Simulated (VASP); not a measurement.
# CuI: a GW gap and what it depends on

How far does the GW correction to the gap of CuI depend on the settings? The starting structure is a measured crystal structure from the Crystallography Open Database. Cell and atoms stay as given.

Program: VASP 6.6.1. Level of theory: GW on LDA orbitals, with plane waves and PAW data sets made for GW. Results are calculated unless marked as measured.

The database entry behind the starting cell differs from later determinations by our own check (about 0.4 % short), so it need not match the best structure at ambient conditions.

## 1. Starting point

Symmetry: F-43m, No. 216, cubic system. The conventional cell has a = 6.032 Å, b = 6.032 Å, c = 6.032 Å, α = 90.00°, β = 90.00°, γ = 90.00°. I has 4 Cu at 2.61 Å nearest. Cu has 4 I at 2.61 Å nearest. Farther neighbours and most contacts between anions are not listed.

## 2. G0W0 (response cutoff 100 eV, 4×4×4 mesh)

It reads the orbitals and their derivatives (WAVECAR and WAVEDER) of a run with the empty bands, which follows a ground-state run; neither is shown.

INCAR

```
SYSTEM = CuI
PREC = Accurate
ENCUT = 440
ISMEAR = 0
SIGMA = 0.01
LREAL = .FALSE.
GGA = CA
NBANDS = 128
LASPH = .TRUE.
ALGO = EVGW0
NELMGW = 1
ENCUTGW = 100
NOMEGA = 40
PRECFOCK = Fast
NBANDSGW = 20
LWAVE = .FALSE.
LCHARG = .FALSE.
```

POSCAR

```
CuI
1.0
    0.0000000000      3.0160000000      3.0160000000
    3.0160000000      0.0000000000      3.0160000000
    3.0160000000      3.0160000000      0.0000000000
I Cu
1 1
Direct
    0.0000000000      0.0000000000      0.0000000000
    0.7500000000      0.7500000000      0.7500000000
```

KPOINTS

```
Automatic mesh
0
Gamma
4 4 4
0 0 0
```

The projector-augmented-wave data sets are I_GW and Cu_GW (LDA family, release 64).

The run is started by

```sh
$ mpirun -np 4 vasp_std
```

The program printed:

```text
[banner, memory and clock lines left out]
running    4 mpi-ranks, on    1 nodes
 distrk:  each k-point on    4 cores,    1 groups
 distr:  one band on    1 cores,    4 groups

 POSCAR found type information on POSCAR I Cu
 POSCAR found :  2 types and       2 ions
|                                                                             |
|           W    W    AA    RRRRR   N    N  II  N    N   GGGG   !!!           |
|           W    W   A  A   R    R  NN   N  II  NN   N  G    G  !!!           |
|           W    W  A    A  R    R  N N  N  II  N N  N  G       !!!           |
|           W WW W  AAAAAA  RRRRR   N  N N  II  N  N N  G  GGG   !            |
|           WW  WW  A    A  R   R   N   NN  II  N   NN  G    G                |
|           W    W  A    A  R    R  N    N  II  N    N   GGGG   !!!           |
|                                                                             |
|     The default for ENCUTGWSOFT is different in this version of VASP.       |
|     please manually set ENCUTGWSOFT =100 in the INCAR file.                 |
|                                                                             |

 LDA part: xc-table for (Slater(with rela. corr.)+CA(PZ))
 , standard interpolation
 found WAVECAR, reading the header
 POSCAR, INCAR and KPOINTS ok, starting setup
 FFT: planning ... GRIDC
 FFT: planning ... GRID_SOFT
 FFT: planning ... GRID
 reading WAVECAR
 the WAVECAR file was read successfully
 initial charge from wavefunction
 available memory per node:    114.16 GB, setting MAXMEM to    116904

 The Fermi energy was updated, please check that it is located mid-gap
 values below the HOMO (VB) or above the LUMO (CB) will cause erroneous energies
 E-fermi :   4.3636

 calculate exact exchange contribution
 the WAVEDER file was read successfully
energies w=
    0.000    0.000    0.415    0.000    0.828    0.000    1.236    0.000
    1.638    0.000    2.031    0.000    2.416    0.000    2.792    0.000
    3.160    0.000    3.520    0.000    3.874    0.000    4.223    0.000
    4.569    0.000    4.914    0.000    5.259    0.000    5.608    0.000
    5.962    0.000    6.325    0.000    6.699    0.000    7.088    0.000
    7.496    0.000    7.928    0.000    8.392    0.000    8.891    0.000
    9.437    0.000   10.041    0.000   10.717    0.000   11.485    0.000
   12.372    0.000   13.412    0.000   14.658    0.000   16.185    0.000
   18.105    0.000   20.603    0.000   23.988    0.000   28.836    0.000
   36.343    0.000   49.471    0.000   78.126    0.000  188.331    0.000
 responsefunction array rank=     140
 LDA part: xc-table for (Slater(with rela. corr.)+CA(PZ))
 , standard interpolation

 min. memory requirement per mpi rank    138.7 MB, per node    554.6 MB

 allocating  10 responsefunctions rank=   140
 shmem allocating  40 responsefunctions rank=   140
 response function shared by NCSHMEM nodes    1
 Doing           10  frequencies on each core in blocks of           40
NQ=   1    0.0000    0.0000    0.0000,
|.........|.........|.........|.........|.........|.........|.........|.........
 performed        178000 updates of chi_q(r,r)
[... 26 lines left out ...]
|.........|.........|.........|.........|.........|.........|.........|.........
 performed       2487000 updates of chi_q(r,r)
 total number of BLAS operations        306.93 Gflops
 resolving degeneracies of screened two electron integrals

 calculate QP shifts <psi_nk| G(iteration)W_0 |psi_nk>: iteration 1
 entering main loop
```

Run time: 58 s. Hardware: 4 MPI ranks of Intel Xeon 6975P-C (Granite Rapids), shared host; peak memory 0.76 GiB; 3 min of CPU time.

Lines that name or quote the potential files are left out of all logs, and their timing lines are given in words.

From OUTCAR (step 2):

```text
ion  position               nearest neighbor table
   1  0.000  0.000  0.000-   2 2.61   2 2.61   2 2.61   2 2.61
   2  0.750  0.750  0.750-   1 2.61   1 2.61   1 2.61   1 2.61

  LATTYP: Found a face centered cubic cell.
 ALAT       =     6.0320000000

 Subroutine GETGRP returns: Found 24 space group operations
 (whereof 24 operations were pure point group operations)

The static configuration has the point symmetry T_d .

 Found      8 irreducible k-points:

   k-points           NKPTS =      8   k-points in BZ     NKDIM =     64   number of bands    NBANDS=    128

   dimension x,y,z NGX =    30 NGY =   30 NGZ =   30
   dimension x,y,z NGXF=    60 NGYF=   60 NGZF=   60

   ENCUT  =  440.0 eV  32.34 Ry    5.69 a.u.   7.30  7.30  7.30*2*pi/ulx,y,z

   NELECT =      18.0000    total number of electrons

  energy-cutoff  :      440.00
  volume of cell :       54.87
      direct lattice vectors                 reciprocal lattice vectors
     0.000000000  3.016000000  3.016000000    -0.165782493  0.165782493  0.165782493
     3.016000000  0.000000000  3.016000000     0.165782493 -0.165782493  0.165782493
     3.016000000  3.016000000  0.000000000     0.165782493  0.165782493 -0.165782493

 k-points in reciprocal lattice and weights: Automatic mesh
   0.00000000  0.00000000  0.00000000       0.016
   0.25000000  0.00000000  0.00000000       0.125
   0.50000000  0.00000000  0.00000000       0.062
   0.25000000  0.25000000  0.00000000       0.094
   0.50000000  0.25000000  0.00000000       0.375
  -0.25000000  0.25000000  0.00000000       0.188
   0.50000000  0.50000000  0.00000000       0.047
  -0.25000000  0.50000000  0.25000000       0.094

 E-fermi :   4.3636

 QP shifts <psi_nk| G(iteration)W_0 |psi_nk>: iteration 1
 for sc-GW calculations column KS-energies equals QP-energies in previous step
 and V_xc(KS)=  KS-energies - (<T + V_ion + V_H > + <T+V_H+V_ion>^1  + <V_x>^1)
 k-point   1 :       0.0000    0.0000    0.0000
  band No.  KS-energies  QP-energies   sigma(KS)   V_xc(KS)     V^pw_x(r,r')   Z            occupation Imag(sigma)
    ...
      6       1.8775       1.2485     -20.0836     -19.0940     -28.3298       0.6357       2.0000       0.3143
      7       3.8650       3.3205     -17.7726     -17.0034     -22.6528       0.7078       2.0000       0.2008
      8       3.8650       3.3205     -17.7726     -17.0034     -22.6528       0.7078       2.0000       0.2008
      9       3.8650       3.3205     -17.7726     -17.0034     -22.6528       0.7078       2.0000       0.2008
     10       4.8622       5.6178      -8.8621      -9.8306      -5.0009       0.7801       0.0000      -0.0724
     11       8.7152       9.2125      -9.0403      -9.6905      -4.8214       0.7648       0.0000      -0.1202
     12       8.7152       9.2125      -9.0403      -9.6905      -4.8214       0.7648       0.0000      -0.1202
     13       8.7152       9.2125      -9.0403      -9.6905      -4.8214       0.7648       0.0000      -0.1202
    ...

 k-point   2 :       0.2500    0.0000    0.0000
  band No.  KS-energies  QP-energies   sigma(KS)   V_xc(KS)     V^pw_x(r,r')   Z            occupation Imag(sigma)
    ...
      6       1.8674       1.2428     -20.0377     -19.0537     -28.2803       0.6348       2.0000       0.3156
      7       2.4869       1.8997     -19.2871     -18.3940     -26.4539       0.6575       2.0000       0.2755
      8       3.4708       2.8972     -17.7491     -16.9299     -22.9442       0.7001       2.0000       0.2109
      9       3.4708       2.8972     -17.7491     -16.9299     -22.9442       0.7001       2.0000       0.2109
     10       6.0399       6.7380      -9.1649     -10.0650      -5.1941       0.7756       0.0000      -0.0859
     11       9.2761       9.8181      -9.1800      -9.8922      -4.9392       0.7610       0.0000      -0.1350
     12       9.2810       9.7920      -9.2321      -9.9045      -4.9513       0.7601       0.0000      -0.1336
     13       9.2810       9.7920      -9.2321      -9.9045      -4.9513       0.7601       0.0000      -0.1336
    ...

 k-point   3 :       0.5000    0.0000    0.0000
  band No.  KS-energies  QP-energies   sigma(KS)   V_xc(KS)     V^pw_x(r,r')   Z            occupation Imag(sigma)
    ...
      6       1.9049       1.2848     -20.1619     -19.1854     -28.4620       0.6350       2.0000       0.3168
      7       1.9513       1.3383     -19.9251     -18.9617     -28.1356       0.6363       2.0000       0.3238
      8       3.1147       2.5133     -17.7072     -16.8398     -23.1900       0.6933       2.0000       0.2216
      9       3.1147       2.5133     -17.7072     -16.8398     -23.1900       0.6933       2.0000       0.2216
     10       5.9182       6.5789      -9.3755     -10.2272      -5.5942       0.7756       0.0000      -0.0841
     11       9.2594       9.7303      -9.2598      -9.8777      -5.1647       0.7621       0.0000      -0.1311
     12       9.2594       9.7303      -9.2598      -9.8777      -5.1647       0.7621       0.0000      -0.1311
     13      11.1186      11.5002      -7.9897      -8.4928      -3.4075       0.7586       0.0000      -0.2233
    ...

 k-point   4 :       0.2500    0.2500    0.0000
  band No.  KS-energies  QP-energies   sigma(KS)   V_xc(KS)     V^pw_x(r,r')   Z            occupation Imag(sigma)
    ...
      6       1.9207       1.2931     -20.1970     -19.2117     -28.4997       0.6370       2.0000       0.3138
      7       2.6758       2.1199     -19.1662     -18.3309     -25.9877       0.6655       2.0000       0.2603
      8       2.9256       2.3224     -18.0502     -17.1678     -23.9667       0.6835       2.0000       0.2347
      9       2.9256       2.3224     -18.0502     -17.1678     -23.9667       0.6835       2.0000       0.2347
     10       7.0413       7.6751      -9.9887     -10.8179      -6.1109       0.7644       0.0000      -0.0962
     11       7.1332       7.6120      -8.5172      -9.1335      -4.6957       0.7769       0.0000      -0.0963
     12      10.6615      11.2228      -9.5602     -10.3061      -4.9566       0.7525       0.0000      -0.1856
     13      10.6615      11.2228      -9.5602     -10.3061      -4.9566       0.7525       0.0000      -0.1856
    ...

[... 4 further parts left out ...]
```

G0W0 (response cutoff 100 eV, 4×4×4 mesh): the quasiparticle gap on this mesh is 2.297 eV, +1.300 eV from the LDA gap on the same points, with 128 bands.

## 3. G0W0 (response cutoff 160 eV, 4×4×4 mesh)

It reads the orbitals and their derivatives (WAVECAR and WAVEDER) of a run with the empty bands, which follows a ground-state run; neither is shown.

Changes to INCAR since step 2:

```diff
@@ -7,3 +7,3 @@
 GGA = CA
-NBANDS = 128
+NBANDS = 256
 LASPH = .TRUE.
@@ -11,3 +11,3 @@
 NELMGW = 1
-ENCUTGW = 100
+ENCUTGW = 160
 NOMEGA = 40
```

POSCAR is that of step 2.

KPOINTS is that of step 2.

The run is started by

```sh
$ mpirun -np 4 vasp_std
```

The program printed:

```text
[banner, memory and clock lines left out]
running    4 mpi-ranks, on    1 nodes
[...]
|                                                                             |
|           W    W    AA    RRRRR   N    N  II  N    N   GGGG   !!!           |
|           W    W   A  A   R    R  NN   N  II  NN   N  G    G  !!!           |
|           W    W  A    A  R    R  N N  N  II  N N  N  G       !!!           |
|           W WW W  AAAAAA  RRRRR   N  N N  II  N  N N  G  GGG   !            |
|           WW  WW  A    A  R   R   N   NN  II  N   NN  G    G                |
|           W    W  A    A  R    R  N    N  II  N    N   GGGG   !!!           |
|                                                                             |
|     The default for ENCUTGWSOFT is different in this version of VASP.       |
|     please manually set ENCUTGWSOFT =160 in the INCAR file.                 |
|                                                                             |

 LDA part: xc-table for (Slater(with rela. corr.)+CA(PZ))
[...]
total number of BLAS operations        814.84 Gflops
NQ=   4    0.2500    0.2500    0.0000,
|.........|.........|.........|.........|.........|.........|.........|.........
[... 15 lines left out ...]
|.........|.........|.........|.........|.........|.........|.........|.........
 performed       5058000 updates of chi_q(r,r)
 total number of BLAS operations       2614.69 Gflops
 resolving degeneracies of screened two electron integrals

 calculate QP shifts <psi_nk| G(iteration)W_0 |psi_nk>: iteration 1
 entering main loop
[key lines of the parts left out:]
E-fermi :   4.3636
```

Run time: 2.2 min. Hardware: 4 MPI ranks; peak memory 1.1 GiB.

From OUTCAR (step 3):

```text
 QP shifts <psi_nk| G(iteration)W_0 |psi_nk>: iteration 1
 for sc-GW calculations column KS-energies equals QP-energies in previous step
 and V_xc(KS)=  KS-energies - (<T + V_ion + V_H > + <T+V_H+V_ion>^1  + <V_x>^1)
 k-point   1 :       0.0000    0.0000    0.0000
  band No.  KS-energies  QP-energies   sigma(KS)   V_xc(KS)     V^pw_x(r,r')   Z            occupation Imag(sigma)
    ...
      6       1.8775       1.2932     -20.0194     -19.0940     -28.3298       0.6314       2.0000      -0.1245
      7       3.8650       3.2650     -17.8561     -17.0034     -22.6528       0.7037       2.0000      -0.1652
      8       3.8650       3.2650     -17.8561     -17.0034     -22.6528       0.7037       2.0000      -0.1652
      9       3.8650       3.2650     -17.8561     -17.0034     -22.6528       0.7037       2.0000      -0.1652
     10       4.8622       5.4410      -9.0845      -9.8306      -5.0009       0.7757       0.0000      -0.2883
     11       8.7152       9.1029      -9.1811      -9.6905      -4.8214       0.7610       0.0000      -0.2082
     12       8.7152       9.1029      -9.1811      -9.6905      -4.8214       0.7610       0.0000      -0.2082
     13       8.7152       9.1029      -9.1811      -9.6905      -4.8214       0.7610       0.0000      -0.2082
    ...

[... 1 part as in an earlier step ...]

[... 2 further parts left out ...]
[key lines of the parts left out:]
E-fermi :   4.3636
```

G0W0 (response cutoff 160 eV, 4×4×4 mesh): the quasiparticle gap on this mesh is 2.176 eV, +1.179 eV from the LDA gap on the same points, with 256 bands.

## 4. G0W0 (response cutoff 240 eV, 4×4×4 mesh)

It reads the orbitals and their derivatives (WAVECAR and WAVEDER) of a run with the empty bands, which follows a ground-state run; neither is shown.

Changes to INCAR since step 3:

```diff
@@ -7,3 +7,3 @@
 GGA = CA
-NBANDS = 256
+NBANDS = 464
 LASPH = .TRUE.
@@ -11,3 +11,3 @@
 NELMGW = 1
-ENCUTGW = 160
+ENCUTGW = 240
 NOMEGA = 40
```

POSCAR is that of step 3.

KPOINTS is that of step 3.

The run is started by

```sh
$ mpirun -np 4 vasp_std
```

The program printed:

```text
[banner, memory and clock lines left out]
running    4 mpi-ranks, on    1 nodes
[...]
|                                                                             |
|           W    W    AA    RRRRR   N    N  II  N    N   GGGG   !!!           |
|           W    W   A  A   R    R  NN   N  II  NN   N  G    G  !!!           |
|           W    W  A    A  R    R  N N  N  II  N N  N  G       !!!           |
|           W WW W  AAAAAA  RRRRR   N  N N  II  N  N N  G  GGG   !            |
|           WW  WW  A    A  R   R   N   NN  II  N   NN  G    G                |
|           W    W  A    A  R    R  N    N  II  N    N   GGGG   !!!           |
|                                                                             |
|     The default for ENCUTGWSOFT is different in this version of VASP.       |
|     please manually set ENCUTGWSOFT =240 in the INCAR file.                 |
|                                                                             |

 LDA part: xc-table for (Slater(with rela. corr.)+CA(PZ))
[...]
total number of BLAS operations       5101.88 Gflops
NQ=   4    0.2500    0.2500    0.0000,
|.........|.........|.........|.........|.........|.........|.........|.........
[... 3 lines left out ...]
|.........|.........|.........|.........|.........|.........|.........|.........
 performed       5699000 updates of chi_q(r,r)
 total number of BLAS operations       9783.08 Gflops
NQ=   6   -0.2500    0.2500    0.0000,
|.........|.........|.........|.........|.........|.........|.........|.........
 performed       7151000 updates of chi_q(r,r)
 total number of BLAS operations      12273.47 Gflops
NQ=   7    0.5000    0.5000    0.0000,
|.........|.........|.........|.........|.........|.........|.........|.........
 performed       8083000 updates of chi_q(r,r)
 total number of BLAS operations      13907.35 Gflops
NQ=   8   -0.2500    0.5000    0.2500,
|.........|.........|.........|.........|.........|.........|.........|.........
 performed       9238000 updates of chi_q(r,r)
 total number of BLAS operations      15897.03 Gflops
 resolving degeneracies of screened two electron integrals

 calculate QP shifts <psi_nk| G(iteration)W_0 |psi_nk>: iteration 1
 entering main loop
[key lines of the parts left out:]
E-fermi :   4.3636
```

Wall time 5.8 min (4 MPI ranks); peak memory 2 GiB; 19 min of CPU time.

From OUTCAR (step 4):

```text
 QP shifts <psi_nk| G(iteration)W_0 |psi_nk>: iteration 1
 for sc-GW calculations column KS-energies equals QP-energies in previous step
 and V_xc(KS)=  KS-energies - (<T + V_ion + V_H > + <T+V_H+V_ion>^1  + <V_x>^1)
 k-point   1 :       0.0000    0.0000    0.0000
  band No.  KS-energies  QP-energies   sigma(KS)   V_xc(KS)     V^pw_x(r,r')   Z            occupation Imag(sigma)
    ...
      6       1.8775       1.2255     -20.1283     -19.0940     -28.3298       0.6304       2.0000      -0.2542
      7       3.8650       3.1717     -17.9903     -17.0034     -22.6528       0.7024       2.0000      -0.2537
      8       3.8650       3.1717     -17.9903     -17.0034     -22.6528       0.7024       2.0000      -0.2537
      9       3.8650       3.1717     -17.9903     -17.0034     -22.6528       0.7024       2.0000      -0.2537
     10       4.8622       5.3261      -9.2307      -9.8306      -5.0009       0.7733       0.0000      -0.2833
     11       8.7152       9.0418      -9.2614      -9.6905      -4.8214       0.7610       0.0000      -0.2607
     12       8.7152       9.0418      -9.2614      -9.6905      -4.8214       0.7610       0.0000      -0.2607
     13       8.7152       9.0418      -9.2614      -9.6905      -4.8214       0.7610       0.0000      -0.2607
    ...

[... 1 part as in an earlier step ...]

[... 2 further parts left out ...]
[key lines of the parts left out:]
E-fermi :   4.3636
```

G0W0 (response cutoff 240 eV, 4×4×4 mesh): the quasiparticle gap on this mesh is 2.154 eV, +1.157 eV from the LDA gap on the same points, with 464 bands.

## Going back to the frequency grid

One setting of the run of step 2 needs a second look, although the log doesn't warn of it: the frequency grid. NOMEGA = 40 has to cover frequencies up to 188 eV, and near 10 eV its points are 0.60 eV apart. Unless CSHIFT is set, fewer frequencies also mean a wider broadening of the response, and a wide broadening shifts the quasiparticle levels.

The rerun takes more frequencies, sets the end of the grid's dense part (OMEGAMAX), and fixes CSHIFT so that grid and broadening can be tested one at a time. After a fresh ground state and empty bands, the GW step runs with these changes:

```diff
-NOMEGA = 40
+NOMEGA = 384
+MAXMEM = 1400
+OMEGAMAX = 30
+CSHIFT = 0.2
```

MAXMEM only caps each rank's memory. Started by `mpirun -np 8 vasp_std`, it gives these band edges in OUTCAR:

```text
 k-point   1 :       0.0000    0.0000    0.0000
  band No.  KS-energies  QP-energies   sigma(KS)   V_xc(KS)     V^pw_x(r,r')   Z            occupation Imag(sigma)
    ...
      9       3.8649       3.3675     -17.7162     -17.0035     -22.6527       0.6980       2.0000       0.0667
     10       4.8622       5.5877      -8.8777      -9.8306      -5.0009       0.7613       0.0000      -0.0545
```

The series that tests it:

| run | NOMEGA | OMEGAMAX (eV) | CSHIFT (eV) | spacing near 10 eV (eV) | gap (eV) | wall time |
| --- | --- | --- | --- | --- | --- | --- |
| first run | 40 | default | default | 0.60 | 2.297 | 58 s |
| the same again | 40 | default | default | 0.60 | 2.297 | 34 s |
| test | 192 | 30 | 0.4 | 0.30 | 2.283 | 41 s |
| test | 192 | 30 | 0.2 | 0.30 | 2.219 | 41 s |
| rerun | 384 | 30 | 0.2 | 0.15 | 2.220 | 39 s |
| test | 384 | 30 | 0.1 | 0.15 | 2.203 | 46 s |

Doubling the grid from 192 to 384 points moves the gap by 2 meV. Halving the broadening from 0.4 to 0.2 eV moves it by 64 meV, and halving it again by 17 meV. So the frequency integration is now good to about 0.04 eV. Differences are taken before rounding. The first run was on 4 MPI ranks of Intel Xeon 6975P-C (Granite Rapids), shared host. The new runs used another build of VASP 6.6.1, on 8 MPI ranks of AMD EPYC (Zen 5) in a virtual machine, shared host.

Each of these GW runs was repeated in this way:

| run | first gap (eV) | rerun (eV) | change (eV) | NOMEGA | last doubling (eV) | wall time, on various hosts |
| --- | --- | --- | --- | --- | --- | --- |
| G0W0 on LDA, 128 bands, ENCUTGW 100 eV (step 2) | 2.297 | 2.220 | -0.077 | 40 → 384 | +0.002 | 58 s (4 ranks) → 39 s (8 ranks) |
| G0W0 on LDA, 256 bands, ENCUTGW 160 eV (step 3) | 2.176 | 2.110 | -0.066 | 40 → 384 | +0.006 | 2.2 min (4 ranks) → 1.8 min (8 ranks) |
| G0W0 on LDA, 464 bands, ENCUTGW 240 eV (step 4) | 2.154 | 2.081 | -0.073 | 40 → 384 | +0.003 | 5.8 min (4 ranks) → 3.3 min (16 ranks) |

The coarse grids put every gap too high, by 0.07 to 0.08 eV. The reruns' values replace them. Differences between these gaps change by up to 0.012 eV. Anything else that rests on VASP's first quasiparticle levels still carries the first grid's error. Convergence in the bands, the response cutoff and the k mesh is a separate matter, which this test doesn't settle.

(Continued in part 2 of 2.)

[Lines on the potential files, build, host, timing and source positions are cut from VASP's logs without a mark.]

[Logs are printed without paths, hosts, clocks, repeated set-up lines and the standing remarks that a program may print on its own settings, such as how far it seeks lower states.]

[Hosts, paths, dates, database ids (printed as entryN), source tags and the programs' standing remarks are cut or masked in the printed files.]
